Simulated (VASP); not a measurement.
# NaCl: excitons from the Bethe-Salpeter equation, part 2 of 3

Wanted: the lowest vertical excitons of NaCl and its absorption. The cell is of the rock-salt type, one of the forms listed for this formula, which need not be the common one. The start is a cell from a database of measured crystal structures.

VASP 6.6.1, plane waves and PAW; the level of theory is named at each step.

So far. Step 2 (Ground state): The cell has a gap of 5.16 eV on mesh and path. Step 3 (Empty bands): WAVECAR now holds 104 bands for 16 electrons. Its independent-particle dielectric tensor has xx, yy, zz = 2.8, 2.8, 2.8 on this mesh. It isn't tested for convergence in mesh or bands and lacks local fields, and at a small direct gap a coarse mesh makes it too large, which overscreens the GW step.

The database entry behind the starting cell differs from later determinations by our own check (an axis about 0.4 % short against later determinations), so it need not match the best structure at ambient conditions.

## 4. G0W0

This step: G0W0 on PBE; plane waves and PAW (Cl_GW, Na_sv_GW) (VASP 6.6.1).

One pass of GW corrects the levels to first order, with G and W from the starting orbitals. LWAVE keeps the quasiparticle levels in WAVECAR, and the W files hold the screened interaction for the next step.

Input file INCAR:

```
SYSTEM = NaCl
PREC = Accurate
ENCUT = 400
ISMEAR = 0
SIGMA = 0.01
LREAL = .FALSE.
GGA = PE
NBANDS = 104
ALGO = EVGW0
NELMGW = 1
ENCUTGW = 100
NOMEGA = 48
PRECFOCK = Fast
NBANDSGW = 16
LWAVE = .TRUE.
LCHARG = .FALSE.
```

Input file POSCAR:

```
NaCl
1.0
    0.0000000000      2.8100000000      2.8100000000
    2.8100000000      0.0000000000      2.8100000000
    2.8100000000      2.8100000000      0.0000000000
Cl Na
1 1
Direct
    0.5000000000      0.5000000000      0.5000000000
    0.0000000000      0.0000000000      0.0000000000
```

Input file KPOINTS:

```
Automatic mesh
0
Gamma
8 8 8
0 0 0
```

The projector-augmented-wave data sets are Cl_GW and Na_sv_GW (PBE family, release 64).

Command:

```sh
$ mpirun -np 8 vasp_std
```

The program printed:

```text
[banner, memory and clock lines left out]
running    8 mpi-ranks, on    1 nodes
 distrk:  each k-point on    8 cores,    1 groups
 distr:  one band on    1 cores,    8 groups

 POSCAR found type information on POSCAR ClNa
 POSCAR found :  2 types and       2 ions
 [... a notice as in an earlier step ...]

|                                                                             |
|           W    W    AA    RRRRR   N    N  II  N    N   GGGG   !!!           |
|           W    W   A  A   R    R  NN   N  II  NN   N  G    G  !!!           |
|           W    W  A    A  R    R  N N  N  II  N N  N  G       !!!           |
|           W WW W  AAAAAA  RRRRR   N  N N  II  N  N N  G  GGG   !            |
|           WW  WW  A    A  R   R   N   NN  II  N   NN  G    G                |
|           W    W  A    A  R    R  N    N  II  N    N   GGGG   !!!           |
|                                                                             |
|     The default for ENCUTGWSOFT is different in this version of VASP.       |
|     please manually set ENCUTGWSOFT =100 in the INCAR file.                 |
|                                                                             |

 LDA part: xc-table for (Slater+PW92), standard interpolation
 found WAVECAR, reading the header
 POSCAR, INCAR and KPOINTS ok, starting setup
 FFT: planning ... GRIDC
 FFT: planning ... GRID_SOFT
 FFT: planning ... GRID
 reading WAVECAR
 the WAVECAR file was read successfully
 initial charge from wavefunction
 available memory per node:     61.41 GB, setting MAXMEM to     62882

 The Fermi energy was updated, please check that it is located mid-gap
 values below the HOMO (VB) or above the LUMO (CB) will cause erroneous energies
 E-fermi :   1.7024

 calculate exact exchange contribution
 the WAVEDER file was read successfully
energies w=
    0.000    0.000    1.581    0.000    3.157    0.000    4.722    0.000
    6.272    0.000    7.802    0.000    9.311    0.000   10.795    0.000
   12.254    0.000   13.688    0.000   15.097    0.000   16.484    0.000
   17.850    0.000   19.199    0.000   20.532    0.000   21.854    0.000
   23.169    0.000   24.480    0.000   25.792    0.000   27.110    0.000
   28.439    0.000   29.784    0.000   31.151    0.000   32.547    0.000
   33.979    0.000   35.455    0.000   36.983    0.000   38.573    0.000
   40.237    0.000   41.989    0.000   43.843    0.000   45.817    0.000
   47.934    0.000   50.219    0.000   52.702    0.000   55.423    0.000
   58.430    0.000   61.780    0.000   65.552    0.000   69.844    0.000
   74.785    0.000   80.550    0.000   87.379    0.000   95.609    0.000
  105.734    0.000  118.500    0.000  135.098    0.000  157.540    0.000
 responsefunction array rank=     120
 LDA part: xc-table for (Slater+PW92), standard interpolation

 min. memory requirement per mpi rank    376.4 MB, per node   3011.0 MB

 allocating   6 responsefunctions rank=   120
 shmem allocating  48 responsefunctions rank=   120
 response function shared by NCSHMEM nodes    1
 Doing            6  frequencies on each core in blocks of           48
NQ=   1    0.0000    0.0000    0.0000,
|.........|.........|.........|.........|.........|.........|.........|.........
 performed        882000 updates of chi_q(r,r)
 total number of BLAS operations         90.19 Gflops
NQ=   2    0.1250    0.0000    0.0000,
|.........|.........|.........|.........|.........|.........|.........|.........
 performed       2360000 updates of chi_q(r,r)
 total number of BLAS operations        225.63 Gflops
NQ=   3    0.2500    0.0000    0.0000,
|.........|.........|.........|.........|.........|.........|.........|.........
 performed       3838000 updates of chi_q(r,r)
 total number of BLAS operations        339.24 Gflops
NQ=   4    0.3750    0.0000    0.0000,
|.........|.........|.........|.........|.........|.........|.........|.........
 performed       5316000 updates of chi_q(r,r)
 total number of BLAS operations        455.17 Gflops
NQ=   5    0.5000    0.0000    0.0000,
|.........|.........|.........|.........|.........|.........|.........|.........
 performed       6461000 updates of chi_q(r,r)
 total number of BLAS operations        562.10 Gflops
NQ=   6    0.1250    0.1250    0.0000,
|.........|.........|.........|.........|.........|.........|.........|.........
 performed       7789000 updates of chi_q(r,r)
 total number of BLAS operations        679.30 Gflops
NQ=   7    0.2500    0.1250    0.0000,
|.........|.........|.........|.........|.........|.........|.........|.........
 performed       9946000 updates of chi_q(r,r)
 total number of BLAS operations        855.38 Gflops
NQ=   8    0.3750    0.1250    0.0000,
|.........|.........|.........|.........|.........|.........|.........|.........
 performed      12103000 updates of chi_q(r,r)
 total number of BLAS operations       1027.99 Gflops
NQ=   9    0.5000    0.1250    0.0000,
|.........|.........|.........|.........|.........|.........|.........|.........
 performed      14260000 updates of chi_q(r,r)
 total number of BLAS operations       1204.06 Gflops
NQ=  10   -0.3750    0.1250    0.0000,
|.........|.........|.........|.........|.........|.........|.........|.........
 performed      16417000 updates of chi_q(r,r)
 total number of BLAS operations       1380.13 Gflops
NQ=  11   -0.2500    0.1250    0.0000,
|.........|.........|.........|.........|.........|.........|.........|.........
 performed      18574000 updates of chi_q(r,r)
 total number of BLAS operations       1552.74 Gflops
NQ=  12   -0.1250    0.1250    0.0000,
|.........|.........|.........|.........|.........|.........|.........|.........
 performed      20285000 updates of chi_q(r,r)
 total number of BLAS operations       1676.32 Gflops
NQ=  13    0.2500    0.2500    0.0000,
|.........|.........|.........|.........|.........|.........|.........|.........
 performed      21613000 updates of chi_q(r,r)
 total number of BLAS operations       1784.77 Gflops
NQ=  14    0.3750    0.2500    0.0000,
|.........|.........|.........|.........|.........|.........|.........|.........
 performed      23770000 updates of chi_q(r,r)
 total number of BLAS operations       1957.37 Gflops
NQ=  15    0.5000    0.2500    0.0000,
|.........|.........|.........|.........|.........|.........|.........|.........
 performed      25927000 updates of chi_q(r,r)
 total number of BLAS operations       2129.98 Gflops
NQ=  16   -0.3750    0.2500    0.0000,
|.........|.........|.........|.........|.........|.........|.........|.........
 performed      28084000 updates of chi_q(r,r)
 total number of BLAS operations       2302.58 Gflops
NQ=  17   -0.2500    0.2500    0.0000,
|.........|.........|.........|.........|.........|.........|.........|.........
 performed      29795000 updates of chi_q(r,r)
 total number of BLAS operations       2431.42 Gflops
NQ=  18    0.3750    0.3750    0.0000,
|.........|.........|.........|.........|.........|.........|.........|.........
 performed      31123000 updates of chi_q(r,r)
 total number of BLAS operations       2537.73 Gflops
NQ=  19    0.5000    0.3750    0.0000,
|.........|.........|.........|.........|.........|.........|.........|.........
 performed      33280000 updates of chi_q(r,r)
 total number of BLAS operations       2713.81 Gflops
NQ=  20   -0.3750    0.3750    0.0000,
|.........|.........|.........|.........|.........|.........|.........|.........
 performed      34991000 updates of chi_q(r,r)
 total number of BLAS operations       2853.49 Gflops
NQ=  21    0.5000    0.5000    0.0000,
|.........|.........|.........|.........|.........|.........|.........|.........
 performed      36060000 updates of chi_q(r,r)
 total number of BLAS operations       2925.89 Gflops
NQ=  22    0.3750    0.2500    0.1250,
|.........|.........|.........|.........|.........|.........|.........|.........
 performed      38237000 updates of chi_q(r,r)
 total number of BLAS operations       3093.20 Gflops
NQ=  23    0.5000    0.2500    0.1250,
|.........|.........|.........|.........|.........|.........|.........|.........
 performed      40727000 updates of chi_q(r,r)
 total number of BLAS operations       3288.46 Gflops
NQ=  24   -0.3750    0.2500    0.1250,
|.........|.........|.........|.........|.........|.........|.........|.........
 performed      42711000 updates of chi_q(r,r)
 total number of BLAS operations       3453.64 Gflops
NQ=  25    0.5000    0.3750    0.1250,
|.........|.........|.........|.........|.........|.........|.........|.........
 performed      44888000 updates of chi_q(r,r)
 total number of BLAS operations       3634.88 Gflops
NQ=  26   -0.3750    0.3750    0.1250,
|.........|.........|.........|.........|.........|.........|.........|.........
 performed      47378000 updates of chi_q(r,r)
 total number of BLAS operations       3842.16 Gflops
NQ=  27   -0.2500    0.3750    0.1250,
|.........|.........|.........|.........|.........|.........|.........|.........
 performed      49342000 updates of chi_q(r,r)
 total number of BLAS operations       3999.32 Gflops
NQ=  28   -0.3750    0.5000    0.1250,
|.........|.........|.........|.........|.........|.........|.........|.........
 performed      51053000 updates of chi_q(r,r)
 total number of BLAS operations       4147.42 Gflops
NQ=  29   -0.2500    0.5000    0.2500,
|.........|.........|.........|.........|.........|.........|.........|.........
 performed      52385000 updates of chi_q(r,r)
 total number of BLAS operations       4254.00 Gflops
 resolving degeneracies of screened two electron integrals

 calculate QP shifts <psi_nk| G(iteration)W_0 |psi_nk>: iteration 1
 writing wavefunctions
 entering main loop
```

The job ended after 7.6 min (8 MPI ranks of Intel Xeon Platinum 8259CL at 2.50GHz (Skylake/Cascade Lake), shared host; peak memory 3.4 GiB).

From OUTCAR (step 4):

```text
The static configuration has the point symmetry O_h .

 Found     29 irreducible k-points:

   k-points           NKPTS =     29   k-points in BZ     NKDIM =    512   number of bands    NBANDS=    104

   NELECT =      16.0000    total number of electrons

 E-fermi :   1.7024

 QP shifts <psi_nk| G(iteration)W_0 |psi_nk>: iteration 1
 for sc-GW calculations column KS-energies equals QP-energies in previous step
 and V_xc(KS)=  KS-energies - (<T + V_ion + V_H > + <T+V_H+V_ion>^1  + <V_x>^1)
 k-point   1 :       0.0000    0.0000    0.0000
  band No.  KS-energies  QP-energies   sigma(KS)   V_xc(KS)     V^pw_x(r,r')   Z            occupation Imag(sigma)
    ...
      5     -13.5585     -14.9461     -16.9076     -14.9637     -24.2365       0.7138       2.0000       1.6815
      6      -0.8754      -2.6653     -16.7745     -14.5356     -18.8592       0.7994       2.0000       0.1825
      7      -0.8754      -2.6653     -16.7745     -14.5356     -18.8592       0.7994       2.0000       0.1825
      8      -0.8754      -2.6653     -16.7745     -14.5356     -18.8592       0.7994       2.0000       0.1825
      9       4.2803       5.2247      -7.0585      -8.1647      -4.1317       0.8538       0.0000      -0.1501
     10      10.1739      11.4787      -6.7615      -8.3076      -3.5279       0.8439       0.0000      -0.1968
     11      10.1739      11.4787      -6.7615      -8.3076      -3.5279       0.8439       0.0000      -0.1968
     12      10.1739      11.4787      -6.7615      -8.3076      -3.5279       0.8439       0.0000      -0.1968
    ...

 k-point   2 :       0.1250    0.0000    0.0000
  band No.  KS-energies  QP-energies   sigma(KS)   V_xc(KS)     V^pw_x(r,r')   Z            occupation Imag(sigma)
    ...
      5     -13.5104     -14.8934     -16.9667     -15.0303     -24.2870       0.7142       2.0000       1.6655
      6      -1.2490      -3.0852     -16.2628     -13.9520     -18.3399       0.7946       2.0000       0.1897
      7      -0.9170      -2.7162     -16.7310     -14.4789     -18.8214       0.7989       2.0000       0.1837
      8      -0.9170      -2.7162     -16.7310     -14.4789     -18.8214       0.7989       2.0000       0.1837
      9       4.7796       5.7675      -7.4201      -8.5811      -4.4914       0.8509       0.0000      -0.1535
     10       9.6562      10.8406      -6.6068      -8.0129      -3.3981       0.8423       0.0000      -0.1984
     11      10.3656      11.6888      -6.8473      -8.4192      -3.5845       0.8417       0.0000      -0.2017
     12      10.3656      11.6888      -6.8473      -8.4192      -3.5845       0.8417       0.0000      -0.2017
    ...

 k-point   3 :       0.2500    0.0000    0.0000
  band No.  KS-energies  QP-energies   sigma(KS)   V_xc(KS)     V^pw_x(r,r')   Z            occupation Imag(sigma)
    ...
      5     -13.3912     -14.7611     -17.1149     -15.1986     -24.4149       0.7149       2.0000       1.6266
      6      -1.9871      -3.9556     -15.5539     -13.0753     -17.7003       0.7942       2.0000       0.2140
      7      -1.0141      -2.8351     -16.6333     -14.3508     -18.7371       0.7978       2.0000       0.1864
      8      -1.0141      -2.8351     -16.6333     -14.3508     -18.7371       0.7978       2.0000       0.1864
      9       5.7530       6.7929      -7.5276      -8.7554      -4.5388       0.8470       0.0000      -0.1638
     10       9.1300      10.2998      -6.9984      -8.3945      -3.7813       0.8379       0.0000      -0.2036
     11      10.4574      11.8551      -7.2271      -8.8920      -3.9444       0.8395       0.0000      -0.2046
     12      10.4574      11.8551      -7.2271      -8.8920      -3.9444       0.8395       0.0000      -0.2046
    ...

[... 7 parts as in an earlier step ...]

[... 5 further parts left out ...]
```

This step gave:

```yaml
quasiparticle_gap_on_the_mesh: 7.890 eV
smallest_direct_quasiparticle_gap_on_the_mesh: 7.890 eV
gap_of_the_starting_orbitals_on_the_mesh: 5.156 eV
```

GW takes the gap from 5.156 to 7.890 eV. The value holds for 104 bands, ENCUTGW = 100 eV and this mesh, and isn't shown to be converged in them.

## Rerun on a finer frequency grid

VASP gave no warning about it, but the frequency grid of the run of step 4 is coarse. With NOMEGA = 48 and the range left to VASP, the grid reaches 158 eV, and near 10 eV its points lie 1.48 eV apart. Unless CSHIFT is set, fewer frequencies also mean a wider broadening of the response, and a wide broadening shifts the quasiparticle levels.

The cure is more frequencies, with the end of the grid's dense part (OMEGAMAX) set by hand. CSHIFT is fixed as well, or the broadening would change with every grid. After a fresh ground state and empty bands, the GW step runs with these changes:

```diff
-NOMEGA = 48
+NOMEGA = 384
+MAXMEM = 1400
+OMEGAMAX = 30
+CSHIFT = 0.2
```

MAXMEM only caps each rank's memory. Started by `mpirun -np 13 vasp_std`, it gives these band edges in OUTCAR:

```text
 k-point   1 :       0.0000    0.0000    0.0000
  band No.  KS-energies  QP-energies   sigma(KS)   V_xc(KS)     V^pw_x(r,r')   Z            occupation Imag(sigma)
    ...
      8      -0.8754      -2.6520     -16.7600     -14.5356     -18.8592       0.7987       2.0000       0.0212
      9       4.2803       5.1925      -7.1038      -8.1647      -4.1317       0.8599       0.0000      -0.0321
```

One finer run alone wouldn't show convergence, so it is part of a series:

| run | NOMEGA | OMEGAMAX (eV) | CSHIFT (eV) | spacing near 10 eV (eV) | gap (eV) | wall time |
| --- | --- | --- | --- | --- | --- | --- |
| first run | 48 | default | default | 1.48 | 7.890 | 7.6 min |
| the same again | 48 | default | default | 1.48 | 7.890 | 9.1 min |
| test | 192 | 30 | 0.4 | 0.29 | 7.848 | 8.2 min |
| test | 192 | 30 | 0.2 | 0.29 | 7.849 | 7.2 min |
| rerun | 384 | 30 | 0.2 | 0.14 | 7.845 | 7.9 min |

Doubling the grid from 192 to 384 points moves the gap by 5 meV. Halving the broadening from 0.4 to 0.2 eV moves it by 1 meV. That leaves about 0.02 eV of doubt from the frequency integration. Differences are taken before rounding. The first run was on 8 MPI ranks of Intel Xeon Platinum 8259CL at 2.50GHz (Skylake/Cascade Lake), shared host. The new runs used another build of VASP 6.6.1, on 13 MPI ranks of AMD EPYC (Zen 3) in a virtual machine, shared host.

The quasiparticle gap on this mesh is 7.84 eV, not 7.89 eV: the first grid put it 0.05 eV too high. The GW correction to the starting gap is +2.69 eV in place of +2.73 eV. Any other number above that rests on the quasiparticle levels is still that of the coarse grid. Convergence in the bands, the response cutoff and the k mesh is a separate matter, which this test doesn't settle.

(Continued in part 3 of 3.)

[Lines on the potential files, build, host, timing and source positions are cut from VASP's logs without a mark.]

[Logs are printed without paths, hosts, clocks, repeated set-up lines and the standing remarks that a program may print on its own settings, such as how far it seeks lower states.]

[Hosts, paths, dates, database ids (printed as entryN), source tags and the programs' standing remarks are cut or masked in the printed files.]

[Pressures printed for these runs are not shown converged in the cutoff: they can be off by several GPa and have the wrong sign.]

[In band tables of VASP the shares of atoms and orbitals are scaled to a sum of 1 inside the atoms' spheres.]
